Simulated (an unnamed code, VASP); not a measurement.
# PtSe2: VASP beside the unnamed code, part 2 of 2

One calculation is typed for both programs; each brings its own data sets. How far apart do they land? The cell is taken from a series of runs on this material, whose earlier steps may have relaxed, scaled, displaced or heated it; both programs get it as it stands.

VASP 6.6.1 and the unnamed code.

So far: Starting point; VASP: G0W0 gap, PBE.

## Step 3: unnamed code: G0W0 gap, PBE

Level of this step: the unnamed code beside VASP: G0W0 on Kohn-Sham DFT, plane waves, PBE (unnamed code).

The unnamed code runs on its default PAW (the set named soft_2) files.

The same cell, functional and mesh now go to the unnamed code, which takes its cutoff from its data sets.

Contents of input.yaml:

```yaml
crystal:
  lattice:
    - [3.7370364377, 0.0, 0.0]
    - [-1.8685182188, 3.2363684899, 0.0]
    - [0.0, 0.0, 38.2]
  atoms:
    - { symbol: Se, position: [0.6666666667, 0.3333333333, 0.4017085392] }
    - { symbol: Pt, position: [0.0, 0.0, 0.4363005368] }
    - { symbol: Se, position: [0.3333333333, 0.6666666667, 0.4699591123] }
    - { symbol: Se, position: [0.6666666667, 0.3333333333, 0.5300408877] }
    - { symbol: Pt, position: [0.0, 0.0, 0.5636994632] }
    - { symbol: Se, position: [0.3333333333, 0.6666666667, 0.5982914608] }
  periodic: [true, true, false]
kpoints:
  mp_grid: { grid: [6, 6, 1] }
hamiltonian:
  xc: pbe
scf:
  occupations: { method: fixed }
  convergence: { dr2_threshold: 1.0e-10 }
gw:
  n_empty_bands: 614
  ecut_chi: 70.0
  qp_bands: [v2, c2]
  qp_kpoints: band_edges
  screening: { model: contour_deformation }
```

Run with:

```
dft run input.yaml --threads 3 --pin off --max-ram 92160MiB --backend cuda --events-out ev --progress --plain --runs-dir out --devices 1 --max-vram 13GiB
```

Numbers of over 12 decimals in the logs are rounded to 6 here.

Log:

```text
GPUs: using 1 of 1 available (devices: 1).
Engine: dft, x86_64-unknown-linux-gnu
Pseudopotentials: kind: paw
Pseudopotential: Se, paw, valence charge 16, recommended cutoff 420 eV (normal), Se.paw
Pseudopotential: Pt, paw, valence charge 18, recommended cutoff 420 eV (normal), Pt.paw
Functional definition: PBE
  parameter kappa = 0.804
  parameter beta = 0.066725
  exchange = pbe_x(kappa = kappa, mu = beta*pi^2/3)
  correlation = pbe_c(beta = beta)
device memory: the entry about to start is reckoned to put 4.6 GiB on a device that reports 47.3 GiB free (of which the cap on the GPU budget leaves the run 13.0 GiB)
GPU FFT provider: cuFFT
GPU libraries: cuBLAS 13.8.2, cuFFT 12.4.0, cuSOLVER 12.3.4
Crystal: 6 atoms, lattice volume = 462.007 Å³
Basis set: ecut = 420 eV, 9067 PW (Γ)
Bands: 60, of which v1, the nominal top of the filled ones, is band 50 counted from 1 (49 counted from 0)
Symmetry: 12 space group operations
Space group: P-3m1 (ITA 164), of the structure as read, at distance tolerance 7.7e-5 Å
k-points: 7 of 36
Non-local potential: Se, projectors of the file, l = 0: 2, l = 1: 2, l = 2: 3, l = 3: 1
Non-local potential: Pt, projectors of the file, l = 0: 3, l = 1: 2, l = 2: 2, l = 3: 1
PAW form: soft (Blöchl's): semilocal exchange-correlation on the pseudo side does not see the compensation charge
PAW one-centre angular grid: Se, 590 points (default); XC on 64 Gauss nodes
PAW one-centre angular grid: Pt, 590 points (default); XC on 64 Gauss nodes
Initial density: superposition of atomic densities (neutral atoms: chi_scale 0, normalization atom), corrected by the library's trained network
Initial wavefunctions: pseudopotential atomic-orbital guess
GPU buffer pool allocated for 160000 grid points (all kernels)
GPU transforms: local potential and band sums: pruned to the plane-wave sphere, on 25×25×256
Functional: x = pbe(κ = 0.804, μ = 0.219515), c = pbe(β = 0.066725)
SCF iter   1: F=—  HF=-46924.643482 eV  |F-HF|=—  |Δ(HF+E_count)|=         —  Δρ=1.94e-3  dr2=4.42e-2  ethr=1.77e-3  ⟨swp⟩=7.0  Hψ=1646  notcnv=0  defer=53
preconditioner: auto → Resta (q_TF=auto, 2.114 Å⁻¹)  ε∞=2.4  [insulator: Δε(μ)=0.717 eV  Ē_g=9.716 eV  n_scr=90 (ndim 8)  ℏωp=11.5 eV  f_vac=0.718  ε∞_Penn≈2.4  vacuum switching on, ρ_ref=6.8e-3 e/Å³]
SCF iter   2: F=—  HF=-46924.635830 eV  |F-HF|=—  |Δ(HF+E_count)|=   7.65e-3  Δρ=1.71e-3  dr2=9.09e-2  ethr=4.42e-5  ⟨swp⟩=4.0  Hψ=1017  notcnv=0  defer=56
SCF iter   3: F=—  HF=-46924.628128 eV  |F-HF|=—  |Δ(HF+E_count)|=   7.70e-3  Δρ=5.56e-4  dr2=4.32e-3  ethr=4.42e-5  ⟨swp⟩=3.0  Hψ=546  notcnv=0  defer=56
SCF iter   4: F=—  HF=-46924.628140 eV  |F-HF|=—  |Δ(HF+E_count)|=   1.28e-5  Δρ=3.59e-4  dr2=5.42e-4  ethr=4.32e-6  ⟨swp⟩=3.0  Hψ=627  notcnv=0  defer=56
SCF iter   5: F=—  HF=-46924.628322 eV  |F-HF|=—  |Δ(HF+E_count)|=   1.82e-4  Δρ=9.43e-5  dr2=4.16e-5  ethr=5.42e-7  ⟨swp⟩=2.7  Hψ=578  notcnv=0  defer=56
SCF iter   6: F=—  HF=-46924.628354 eV  |F-HF|=—  |Δ(HF+E_count)|=   3.23e-5  Δρ=1.74e-5  dr2=8.84e-7  ethr=4.16e-8  ⟨swp⟩=3.1  Hψ=690  notcnv=0  defer=56
SCF iter   7: F=—  HF=-46924.628356 eV  |F-HF|=—  |Δ(HF+E_count)|=   1.79e-6  Δρ=5.24e-6  dr2=8.99e-8  ethr=8.84e-10  ⟨swp⟩=3.0  Hψ=890  notcnv=0  defer=54
SCF iter   8: F=—  HF=-46924.628356 eV  |F-HF|=—  |Δ(HF+E_count)|=   1.66e-7  Δρ=1.24e-6  dr2=1.03e-8  ethr=8.99e-11  ⟨swp⟩=3.0  Hψ=816  notcnv=0  defer=54
SCF iter   9: F=—  HF=-46924.628356 eV  |F-HF|=—  |Δ(HF+E_count)|=   1.80e-9  Δρ=4.51e-7  dr2=7.53e-10  ethr=1.03e-11  ⟨swp⟩=3.0  Hψ=742  notcnv=0  defer=54
SCF iter  10: F=—  HF=-46924.628356 eV  |F-HF|=—  |Δ(HF+E_count)|=   1.60e-9  Δρ=1.14e-7  dr2=6.32e-11  ethr=1.00e-12  ⟨swp⟩=24.3  Hψ=2703  notcnv=0
SCF iter  11: F=-46924.628356 eV  HF=-46924.628356 eV  |F-HF|=5.82e-11  |Δ(HF+E_count)|=  1.02e-10  Δρ=6.45e-8  dr2=6.87e-11  ethr=1.00e-12  ⟨swp⟩=3.0  Hψ=942  notcnv=0
SCF 1 converged in 11 iterations: F = -46924.628356 eV  dr2 = 6.87e-11
  greatest PAW one-centre occupation: 1.000 electrons in one spin orbital (limit 2), on the Pt atom at site 4 (counted from 0), in its partial waves of l = 0
device memory: the entry about to start is reckoned to put 5.6 GiB (of the 5.7 GiB reckoned in all, the device holds 0.1 GiB already) on a device that reports 47.1 GiB free (of which the cap on the GPU budget leaves the run 12.9 GiB)
NSCF: frozen V_eff on 7 k-points
the band table was solved once the SCF had ended and its energy, with any forces and stress, was formed, with the checks that follow a solve (2087 applications of the Hamiltonian). They found nothing against the state; the energy, forces and stress were not computed again (output.eigenvalues in the input reference)
device memory: the entry about to start is reckoned to put 7.3 GiB on a device that reports 47.2 GiB free (of which the cap on the GPU budget leaves the run 13.0 GiB)
NSCF: frozen V_eff on 7 k-points
WARN: eigensolver did not converge (k=0): 2 band(s) unlocked after 6 eigensolves, warm-restarted (20 sweeps on the last) at ethr=1.63e-11 eV (storage-precision floor; scheduled 1.00e-12 eV) (lowest unlocked band 667, counted from 0; max residual 1.13e-4 eV among the unlocked bands, 1.13e-4 eV over every band; other slots of this pass that fall short are told together in one closing line; warning suppressed until the next SCF loop or pass starts)
G₀W₀ screening: q 1/7
[... further progress lines ...]
SCF converged after 11 iterations
Free energy (F): -46924.628356 eV
Harris-Foulkes:  -46924.628356 eV  (|F-HF|=5.82e-11)
Internal energy: -46924.628356 eV  (E = F + TS)
E sigma→0 (E₀):  -46924.628356 eV
Fermi energy:    -5.037020 eV
--- Per-component energies (eV) ---
  E_band       = -3705.391150
  E_kinetic    = 1747.847825
  E_local      = -495581.469301  (includes V_loc(G=0)·N_el)
  E_nonlocal   = -1980.946050
  E_hartree    = 246407.315988
  E_xc         = -940.490336
  E_vxc        = -998.605934  (∫ρ·V_xc dr)
  E_paw        = -26555.907440  (= ΣΔE_a)
  E_vpaw       = 293.154434  (= ΣTr[D̂ρ^β])
  E_aug_tail   = -0.001969  (compensation charges beyond the density's cutoff)
  E_ewald      = 229979.022926
  E_smearing   = -0.000000  (= −TS)
  E_closure    = -0.000000  (closes the sum)
  Σ components = -46924.628356   (vs F -46924.628356, Δ=0.00e0)
--- Band table (eV; the first three rows and the last of 7) ---
  k-point 0: bands = [... 46 lower, -6.0826, -5.7202, -5.7202, -5.0370, -3.1674, -3.1674, -2.5836, -2.5836, ... 6 higher]
  k-point 1: bands = [... 46 lower, -6.1566, -5.8894, -5.7553, -5.1712, -3.9636, -3.5908, -3.5216, -2.8118, ... 6 higher]
  k-point 2: bands = [... 46 lower, -6.8948, -6.7346, -6.4779, -5.7712, -4.3156, -3.6163, -3.3337, -2.7937, ... 6 higher]
  k-point 6: bands = [... 46 lower, -7.0059, -7.0059, -6.5427, -6.5427, -4.3763, -4.3763, -3.1600, -3.1600, ... 6 higher]
  ° read free of the cell's end (the report's vacuum.weakly_bound_levels)
--- G₀W₀: contour deformation, 8 samples at zero and on the imaginary axis and 1 off it, 36 q-points, 614 empty bands' worth ---
  eigenvalues of the whole cell's RPA ε∞ on this k-mesh (on a slab, of 1 + 4πα/V) = 1.2463, 6.2763, 6.2763; static W/v taken at q = 0 is 0.337954
  band pass: the eigensolver left bands unlocked in 1 slot; of largest residual, k=0: 1 band unlocked, the lowest band 668 (counted from 1), max residual 1.13e-4 eV over all its bands; `*` marks the rows of those k-points, and any row can be off: every row's sums read bands of every k-point
  bands read: the sum over 664 bands ends inside a degenerate multiplet in 1 slot, whose members it reads at an even weight; the widest, k=6: bands 664 to 665 (counted from 1) at 1/2 each
  gw.qp_kpoints: band_edges: 6 of 7 stored k-points solved, in 1 pass; an edge of the gap read off the rows below is read off those points alone
    valence top: of the k-points left out ik 3 came nearest to being solved in a further pass, in band 50 (counted from 1, as in the quasiparticle table): it holds the edge there only if its correction is more favourable than any solved in that band by at least 1.380 eV; those differ by 0.106 eV
    conduction bottom: of the k-points left out ik 3 came nearest to being solved in a further pass, in band 51 (counted from 1, as in the quasiparticle table): it holds the edge there only if its correction is more favourable than any solved in that band by at least 0.596 eV; those differ by 0.056 eV
    ik  band        ε_KS         Σx   Σc(E_QP)       V_xc       Z   E_QP_lin       E_QP  E_QP is
     0    49     -5.7202   -17.6510     1.3503   -16.1197  0.7191    -5.9023    -5.9013  root *
     0    50     -5.0370   -16.3262     0.5417   -15.6704  0.7265    -5.1514    -5.1511  root *
     0    51     -3.1674   -17.1203    -2.6026   -20.1629  0.7040    -2.7191    -2.7273  root *
     0    52     -3.1674   -17.1203    -2.6026   -20.1629  0.7040    -2.7191    -2.7273  root *
     1    49     -5.7553   -19.2783     1.7070   -17.3950  0.7186    -5.9326    -5.9315  root
     1    50     -5.1712   -19.2051     1.0274   -18.1063  0.7239    -5.2426    -5.2425  root
     1    51     -3.9636   -16.8938    -2.3651   -19.6439  0.7226    -3.5727    -3.5787  root
     1    52     -3.5908   -15.7587    -2.6079   -18.7468  0.7199    -3.2043    -3.2106  root
     2    49     -6.4779   -21.0728     2.3974   -18.4767  0.7056    -6.6784    -6.6766  root
     2    50     -5.7712   -18.9030     1.5984   -17.1280  0.7147    -5.9489    -5.9477  root
     2    51     -4.3156   -17.3609    -2.4577   -20.2455  0.7198    -3.8819    -3.8888  root
     2    52     -3.6163   -16.5446    -2.7402   -19.7180  0.7077    -3.1752    -3.1832  root
     4    49     -6.2014   -21.3421     2.4500   -18.6946  0.7007    -6.4009    -6.3989  root
     4    50     -5.5160   -19.7020     1.5676   -17.9985  0.7187    -5.6525    -5.6519  root
     4    51     -4.2419   -16.8213    -2.5804   -19.8369  0.7205    -3.7992    -3.8067  root
     4    52     -3.9037   -15.7727    -2.6542   -18.8132  0.7185    -3.5118    -3.5175  root
     5    49     -6.6692   -23.9932     3.2026   -20.6035  0.6892    -6.8580    -6.8563  root
     5    50     -6.0510   -21.4798     2.2745   -19.0363  0.7097    -6.2211    -6.2200  root
     5    51     -4.2402   -17.1532    -2.6206   -20.2081  0.7183    -3.7984    -3.8060  root
     5    52     -3.7717   -16.7105    -2.9053   -20.0618  0.7080    -3.3176    -3.3258  root
     6    49     -6.5427   -24.1222     3.1684   -20.7764  0.6938    -6.7218    -6.7201  root
     6    50     -6.5427   -24.1222     3.1684   -20.7764  0.6938    -6.7218    -6.7201  root
     6    51     -4.3763   -17.0373    -2.6753   -20.1531  0.7194    -3.9285    -3.9359  root
     6    52     -4.3763   -17.0373    -2.6753   -20.1531  0.7194    -3.9285    -3.9359  root
```

It took 54 s on 1 × NVIDIA H100 80GB HBM3 (shared by up to 6 runs) with 3 threads of AMD EPYC 7R13 (Zen 3), shared host; peak memory 2.5 GiB.

The column dr2 measures how far the density is from self-consistency, as an energy; F and HF (Harris–Foulkes) agree once it is small.

## Step 4: Differences

Known differences besides the potentials themselves: fixed occupations in the unnamed code, narrow Gaussian smearing in VASP; the unnamed code cuts the interaction across the vacuum, VASP repeats the sheet without a dipole correction; the data sets hold 100 valence electrons in the unnamed code (on its default PAW (the set named soft_2) files) and 60 in VASP; the cutoff is 420 eV in the unnamed code and 340 eV in VASP; the unnamed code integrates over frequency by contour deformation, VASP on a grid of NOMEGA points; the unnamed code's G0W0 levels solve the quasiparticle equation, VASP's are linearised. Total energies have different zeros and are not compared.

Both answers:

```tsv
quantity	unnamed code	VASP	difference
G0W0 gap on the mesh (eV)	1.22	1.76	-0.54
Kohn-Sham gap under it (eV)	0.66	0.65	+0.01
```

VASP's log warns that its frequency grid doesn't suit quasiparticle energies on this mesh. Where the cell holds vacuum, a pressure given here is an average over it and none of the material.

## Step 5: Summary of results

| Property | Result |
| --- | --- |
| difference in G0W0 gap on the mesh (G0W0 gap, PBE) | -0.54 eV |

The difference in G0W0 gap on the mesh is -0.54 eV (G0W0 gap, PBE). The data sets hold unlike numbers of valence electrons (100 in the unnamed code and 60 in VASP), so part of the differences may come from the potentials. What causes the difference of the G0W0 gap, PBE pair stays open here. Such differences can come from data sets, numerical settings and the points named under the comparisons, not from the functional's error against experiment.

## Correction: the frequency grid was too coarse

The main run discussed here is shown in an earlier part, not in this one.

Before these numbers are used, one warning in the log of VASP's G0W0 run needs an answer:

```text
 -----------------------------------------------------------------------------
|                                                                             |
|           W    W    AA    RRRRR   N    N  II  N    N   GGGG   !!!           |
|           W    W   A  A   R    R  NN   N  II  NN   N  G    G  !!!           |
|           W    W  A    A  R    R  N N  N  II  N N  N  G       !!!           |
|           W WW W  AAAAAA  RRRRR   N  N N  II  N  N N  G  GGG   !            |
|           WW  WW  A    A  R   R   N   NN  II  N   NN  G    G                |
|           W    W  A    A  R    R  N    N  II  N    N   GGGG   !!!           |
|                                                                             |
|     Automatic setting of frequency mesh for GW failed. Frequency mesh       |
|     properly not suitable for determining QP energies. Consider             |
|     increasing number of kpoints.                                           |
|                                                                             |
 -----------------------------------------------------------------------------
```

The input set NOMEGA = 64 and nothing else about the grid, which reaches 189 eV with a spacing of 0.97 eV near 10 eV. Its first step, 1.05 eV, is too large beside a starting gap of 0.65 eV. The warning suggests more k points, but the grid itself can be refined on the same mesh. A coarse grid also brings a wide broadening, because the default CSHIFT goes as OMEGAMAX/NOMEGA, and that shifts the quasiparticle levels.

The cure is more frequencies, with the end of the grid's dense part (OMEGAMAX) set by hand. CSHIFT is fixed as well, or the broadening would change with every grid. After a fresh ground state and empty bands, the GW step runs with these changes:

```diff
-NOMEGA = 64
+NOMEGA = 384
+MAXMEM = 1400
+OMEGAMAX = 30
+CSHIFT = 0.2
```

MAXMEM only caps each rank's memory. Started by `mpirun -np 28 vasp_std`, it gives these band edges in OUTCAR:

```text
 k-point   1 :       0.0000    0.0000    0.0000
  band No.  KS-energies  QP-energies   sigma(KS)   V_xc(KS)     V^pw_x(r,r')   Z            occupation Imag(sigma)
    ...
     30      -2.1354      -2.2683     -12.4015     -12.2277     -12.9120       0.7644       2.0000       0.0134
    ...
 k-point   7 :       0.3333    0.3333    0.0000
  band No.  KS-energies  QP-energies   sigma(KS)   V_xc(KS)     V^pw_x(r,r')   Z            occupation Imag(sigma)
    ...
     31      -1.4873      -0.9260     -14.7892     -15.5360     -12.4267       0.7518       0.0000      -0.0298
```

The series that tests it:

| run | NOMEGA | OMEGAMAX (eV) | CSHIFT (eV) | spacing near 10 eV (eV) | grid warning | gap (eV) |
| --- | --- | --- | --- | --- | --- | --- |
| first run | 64 | default | default | 0.97 | yes | 1.759 |
| the same again | 64 | default | default | 0.97 | yes | 1.759 |
| test | 192 | 30 | 0.4 | 0.24 | no | 1.381 |
| test | 192 | 30 | 0.2 | 0.24 | no | 1.336 |
| rerun | 384 | 30 | 0.2 | 0.15 | no | 1.342 |
| test | 384 | 30 | 0.1 | 0.15 | no | 1.331 |

Doubling the grid from 192 to 384 points moves the gap by 6 meV, and the warning is gone. Halving the broadening from 0.4 to 0.2 eV moves it by 44 meV, and halving it again by 11 meV. That leaves about 0.03 eV of doubt from the frequency integration. Differences are taken before rounding. The first run was on 1 × NVIDIA H100 80GB HBM3 (shared with other runs) with 1 MPI rank × 3 threads of AMD EPYC 7R13 (Zen 3), shared host. The new runs used another build of VASP 6.6.1, on 28 MPI ranks of AMD EPYC (Zen 3) in a virtual machine, shared host.

The quasiparticle gap on this mesh is 1.34 eV, not 1.76 eV: the first grid put it 0.42 eV (31 %) too high. The GW correction to the starting gap is +0.69 eV in place of +1.11 eV. Any other number that rests on VASP's first quasiparticle levels is still that of the coarse grid. The reruns keep the bands, response cutoff and k mesh of the first, so they say nothing about convergence in those.

Beside the unnamed code, whose run is unchanged:

| quantity (eV) | unnamed code | VASP, first | VASP, rerun | difference, first | difference, rerun |
| --- | --- | --- | --- | --- | --- |
| G0W0 gap | 1.22 | 1.76 | 1.34 | -0.54 | -0.13 |

The two programs' G0W0 gaps were 0.54 eV apart, and now are 0.13 eV apart. Most of the first difference came from VASP's frequency grid.

[Lines on the potential files, build, host, timing and source positions are cut from VASP's logs without a mark.]

[Logs are printed without paths, hosts, clocks, repeated set-up lines and the standing remarks that a program may print on its own settings, such as how far it seeks lower states.]

[Hosts, paths, dates, database ids (printed as entryN), source tags and the programs' standing remarks are cut or masked in the printed files.]

[VASP runs that did not converge can be left out without a line of their own.]
